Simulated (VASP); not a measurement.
Co:

```
Co
1.0
     2.50188    0.00000    0.00000
    -1.25094    2.16670    0.00000
     0.00000    0.00000    8.17115
Co
4
Direct
  0.00000 0.00000 0.00000
  0.00000 0.00000 0.50000
  0.33333 0.66667 0.25000
  0.66667 0.33333 0.75000
```

```yaml
Program: VASP 6.6.1
Task: relaxation of cell and atoms
Functional: RPBE
Potentials_or_basis: VASP PAW PBE potentials, release 64 (Co)
Cutoff: 600 eV
k_mesh: 14 × 14 × 4
Occupations: fermi-dirac, width 0.1 eV
Spin: no spin polarisation
```

At the start: pressure -9.4 GPa; volume 11.07 Å³/atom.

Question: How do energy, volume and symmetry change on relaxing?

Answer: Over 6 steps the energy falls by 15.5 meV/atom and the volume is 10.58 Å³/atom (-4.5 %); space group P6_3/mmc (No. 194, to 0.1 Å) before and after.

The path:
| step | energy change (eV) | largest force (eV/Å) | pressure (GPa) | volume (Å³) |
| --- | --- | --- | --- | --- |
| 1 | 0.0000 | 0.0000 | -9.38 | 44.29 |
| 2 | 0.0133 | 0.0000 | 12.53 | 40.27 |
| 3 | -0.0619 | 0.0000 | -0.08 | 42.30 |
| 4 | -0.0619 | 0.0000 | 0.15 | 42.26 |
| 5 | -0.0620 | 0.0000 | -0.14 | 42.32 |
| 6 | -0.0620 | 0.0000 | -0.06 | 42.31 |

Final structure:
```cif
data_structure
_symmetry_space_group_name_H-M 'P 1'
_symmetry_Int_Tables_number 1
_cell_length_a 2.4665
_cell_length_b 2.4665
_cell_length_c 8.0304
_cell_angle_alpha 90.000
_cell_angle_beta 90.000
_cell_angle_gamma 120.000
_cell_volume 42.31
loop_
_atom_site_label
_atom_site_type_symbol
_atom_site_fract_x
_atom_site_fract_y
_atom_site_fract_z
_atom_site_occupancy
Co1 Co 0.00000 0.00000 0.00000 1
Co2 Co 0.00000 0.00000 0.50000 1
Co3 Co 0.33333 0.66667 0.25000 1
Co4 Co 0.66667 0.33333 0.75000 1
```

Caveat: the highest band isn't always empty, so the run may have too few bands; the PAW data sets were made with another functional, which shifts forces and pressure a little; the run has no spin polarisation.

Timing: the RPBE cell relaxation behind this (4 atoms in its input) needed 8.8 min on one MPI rank of Intel Xeon 8259CL. The command was `mpirun -np 1 vasp_std > vasp.out`. The host was shared with other jobs.

A closer look at the VASP input:

The output of the VASP run above holds a warning:

```
Your highest band is occupied at some k-points! Unless you are
performing a calculation for an insulator or semiconductor, without
unoccupied bands, you have included TOO FEW BANDS!! Please increase
the parameter NBANDS in file INCAR to ensure that the highest band
is unoccupied at all k-points. It is always recommended to include
a few unoccupied bands to accelerate the convergence of
molecular-dynamics runs (even for insulators or semiconductors),
since the presence of unoccupied bands improves wavefunction
prediction and helps to suppress 'band-crossings'.
```

With 22 bands the highest one wasn't always empty. A run without an empty band can't tell whether further states should be occupied, and if they should, its results are off.

So the calculation was run again with this line in the INCAR, all else as before:

```
NBANDS = 31
```

The warning no longer appears.

|  | first run | second run |
| --- | --- | --- |
| relaxed volume per atom (Å³) | 10.58 | 10.57 |
| relaxed length of the first cell vector (Å) | 2.466 | 2.466 |
| relaxed length of the third cell vector (Å) | 8.030 | 8.026 |

Here the values hardly move, which could only be known by checking.

Both runs used VASP 6.6.1, the later one in a build with local bug fixes. The second took 231 s on one core of an Intel Xeon 6975P-C, on a shared host.
